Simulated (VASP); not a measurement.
Set up this calculation in VASP 6.6.1, as the native input.

```
Task                   : work function
Functional             : PBEsol
Potentials or basis    : VASP PAW PBE potentials, release 64 (Al, P)
Cutoff                 : 520 eV
k mesh                 : 4 × 6 × 1
Occupations            : gaussian, width 0.05 eV
Spin                   : no spin polarisation
Vacuum (Å)             : 5
Dipole correction      : yes
Further INCAR settings : ALGO = Fast; EDIFF = 1e-07
```

The structure of AlP lies in POSCAR:

```
AlP
1.0
    5.4510000000      0.0000000000      0.0000000000
    0.0000000000      3.8544390640      0.0000000000
    0.0000000000      0.0000000000     18.4905367259
Al P
8 8
Direct
    0.5000000000      0.5000000000      0.1352042960
    0.0000000000      0.0000000000      0.2394316400
    0.5000000000      0.5000000000      0.3436589841
    0.0000000000      0.0000000000      0.4478863280
    0.5000000000      0.5000000000      0.5521136720
    0.0000000000      0.0000000000      0.6563410159
    0.5000000000      0.5000000000      0.7605683600
    0.0000000000      0.0000000000      0.8647957040
    0.7500000000      0.0000000000      0.1352042960
    0.2500000000      0.5000000000      0.2394316400
    0.7500000000      0.0000000000      0.3436589841
    0.2500000000      0.5000000000      0.4478863280
    0.7500000000      0.0000000000      0.5521136720
    0.2500000000      0.5000000000      0.6563410159
    0.7500000000      0.0000000000      0.7605683600
    0.2500000000      0.5000000000      0.8647957040
```

The input as run:

INCAR

```
ALGO = Fast
DIPOL = 0.5 0.5 0.500
EDIFF = 1E-7
ENCUT = 520
GGA = PS
IDIPOL = 3
ISIF = 2
ISMEAR = 0
KPAR = 8
LASPH = True
LCHARG = True
LDIPOL = True
LREAL = False
LVACPOTAV = True
LVHAR = True
LWAVE = False
NELM = 80
PREC = Accurate
SIGMA = 0.05
```

KPOINTS

```
k-points
0
Gamma
  4 6 1
```

Potentials or basis: VASP PAW PBE potentials, release 64 (Al, P).

The run is started by

```sh
$ cat potpaw_PBE.64/Al/POTCAR potpaw_PBE.64/P/POTCAR > POTCAR
$ mpirun -np 8 vasp_std > vasp.out
```

It gave:

| Property | Result |
| --- | --- |
| Largest force | 1.877 eV/Å |
| Band gap on the k mesh | 1.05 eV, indirect (least direct gap 1.15 eV) |

Caveat: the PAW data sets were made with another functional, which shifts forces and pressure a little.

Run time: 73 s on 8 MPI ranks on Intel(R) Xeon(R) Platinum 8488C (Sapphire Rapids), on a shared host, peak memory 0.49 GiB a rank.

Follow-up:

There is a warning in the output of the VASP run above:

```
The minimum charge density times volume of the cell along the axis
of the dipole correction is larger 1E-1, which could mean that your
workfunction is not accurate as there is no field free region in
your cell. Please consider either increasing the size of your cell
along the dipole correction (vacuum dimension) or perhaps
increasing the precision of your calculation.
```

The vacuum is too thin. The density hasn't died away where the dipole correction puts its step in the potential, so the correction isn't reliable.

The run was repeated with 8 Å more vacuum around the slab, and nothing else changed.

The warning no longer appears.

|  | first run | second run |
| --- | --- | --- |
| gap on the k mesh (eV) | 1.05 | 1.04 |
| energy per atom, σ → 0 (eV) | -5.2520 | -5.2478 |
| largest force on an atom (eV/Å) | 1.877 | 1.969 |

With the change the largest force rises by 0.092 eV/Å and the energy per atom rises by 0.0042 eV. As far as this setting goes, the second run's values are the better ones. The other settings are as before, and weren't tested. A separate warning, that VASP found no points to average the vacuum level over, does appear in the second run's output, so the level should be checked against the potential.

Both runs used VASP 6.6.1, the later one in a build with local bug fixes that don't change this comparison. The second took 10 min on one core of an Intel Xeon Platinum 8375C, on a shared host.
